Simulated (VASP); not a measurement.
The system is Sb5Se.

```
Sb Se
1.0
     3.55079    0.00000    0.00000
     0.00000    3.55079    0.00000
     0.00000    0.00000   15.04102
Sb Se
5 1
Direct
  0.50000 0.50000 0.33448
  0.50000 0.50000 0.66552
  0.00000 0.00000 0.17599
  0.00000 0.00000 0.82401
  0.00000 0.00000 0.50000
  0.50000 0.50000 0.00000
```

The cell was generated, and may not be a known phase.

| Item | Value |
| --- | --- |
| Program | VASP 6.6.1 |
| Task | relaxation of cell and atoms |
| Functional | PBE |
| Potentials or basis | VASP PAW PBE potentials, release 64 (Sb, Se) |
| Cutoff | 600 eV |
| k mesh | 6 × 6 × 1 |
| Occupations | gaussian, width 0.1 eV |
| Spin | no spin polarisation |

At the start: pressure -6.6 GPa; volume 31.61 Å³/atom.

**Question.** How do energy, volume and symmetry change on relaxing?

**Answer.** Over 42 steps the energy falls by 207.4 meV/atom and the volume is 26.65 Å³/atom (-15.7 %); space group P4/mmm (No. 123, to 0.1 Å) before and after.

Step by step:
```
step  energy change (eV)  largest force (eV/Å)  pressure (GPa)  volume (Å³)
   1              0.0000                0.1275           -6.61       189.64
   3             -0.6727                0.5551            0.05       161.60
   5             -0.7541                0.2984            0.35       159.65
   7             -0.7899                0.2285            1.17       157.18
   9             -0.8955                0.1726           -0.27       161.09
  11             -0.9083                0.3545           -0.89       164.40
  13             -0.9685                0.3677            1.22       158.81
  15             -1.0324                0.7377           -0.19       161.75
  17             -1.0809                0.4174           -0.55       161.98
  19             -1.1151                0.2408            0.96       157.43
  21             -1.1727                0.1395            0.44       158.43
  23             -1.1747                0.1416           -0.12       159.92
  25             -1.1830                0.1552            0.03       159.50
  27             -1.2129                0.1015            0.88       157.61
  29             -1.2143                0.0515            0.71       157.94
  31             -1.2188                0.1208            0.66       158.16
  33             -1.2193                0.1619            0.65       158.26
  35             -1.2255                0.1271            0.31       159.08
  37             -1.2275                0.0545           -1.09       162.78
  39             -1.2349                0.0410           -0.41       160.92
  41             -1.2397                0.0354            0.29       159.11
  42             -1.2446                0.0123            0.00       159.88
```

Final structure:
```xyz
6
Lattice="3.6343 0.0000 0.0000 0.0000 3.6343 0.0000 0.0000 0.0000 12.1047" Properties=species:S:1:pos:R:3 pbc="T T T"
Sb    1.8171    1.8171    4.0732
Sb    1.8171    1.8171    8.0315
Sb    0.0000    0.0000    1.7117
Sb    0.0000    0.0000   10.3930
Sb    0.0000    0.0000    6.0524
Se    1.8171    1.8171    0.0000
```

Caveat: the k points lie up to 0.52 Å⁻¹ apart in the final cell; the volume moved by over 15 % at a fixed basis, so the end points are rough; the highest band isn't always empty, so the run may have too few bands.

The PBE cell relaxation behind this (6 atoms in its input) took 9.2 min (wall time) on one MPI rank of Intel Xeon 6975P-C (Granite Rapids). The command was `mpirun -np 1 vasp_std > vasp.out`. The host was shared with other jobs, which can slow a run.

Checking the settings:

The output of the VASP run above holds a warning:

```
Your highest band is occupied at some k-points! Unless you are
performing a calculation for an insulator or semiconductor, without
unoccupied bands, you have included TOO FEW BANDS!! Please increase
the parameter NBANDS in file INCAR to ensure that the highest band
is unoccupied at all k-points. It is always recommended to include
a few unoccupied bands to accelerate the convergence of
molecular-dynamics runs (even for insulators or semiconductors),
since the presence of unoccupied bands improves wavefunction
prediction and helps to suppress 'band-crossings'.
```

With 19 bands the highest one wasn't always empty. A run without an empty band can't tell whether further states should be occupied, and if they should, its results are off.

The run was repeated with this line in the INCAR, and nothing else changed:

```
NBANDS = 27
```

The warning no longer appears.

|  | first run | second run |
| --- | --- | --- |
| energy per atom, σ → 0 (eV) | -3.7791 | -3.7862 |
| relaxed volume per atom (Å³) | 26.65 | 26.33 |
| relaxed length of the first cell vector (Å) | 3.634 | 3.501 |
| relaxed length of the third cell vector (Å) | 12.105 | 12.890 |

The two relaxations end in noticeably different cells, so the difference may come largely from reaching another minimum, and not from the setting alone. The second run's values belong to that other cell.

Both runs used VASP 6.6.1, the later one in a build with local bug fixes that don't change this comparison. The second took 9.9 min on one core of an Intel Xeon 6975P-C, on a shared host.
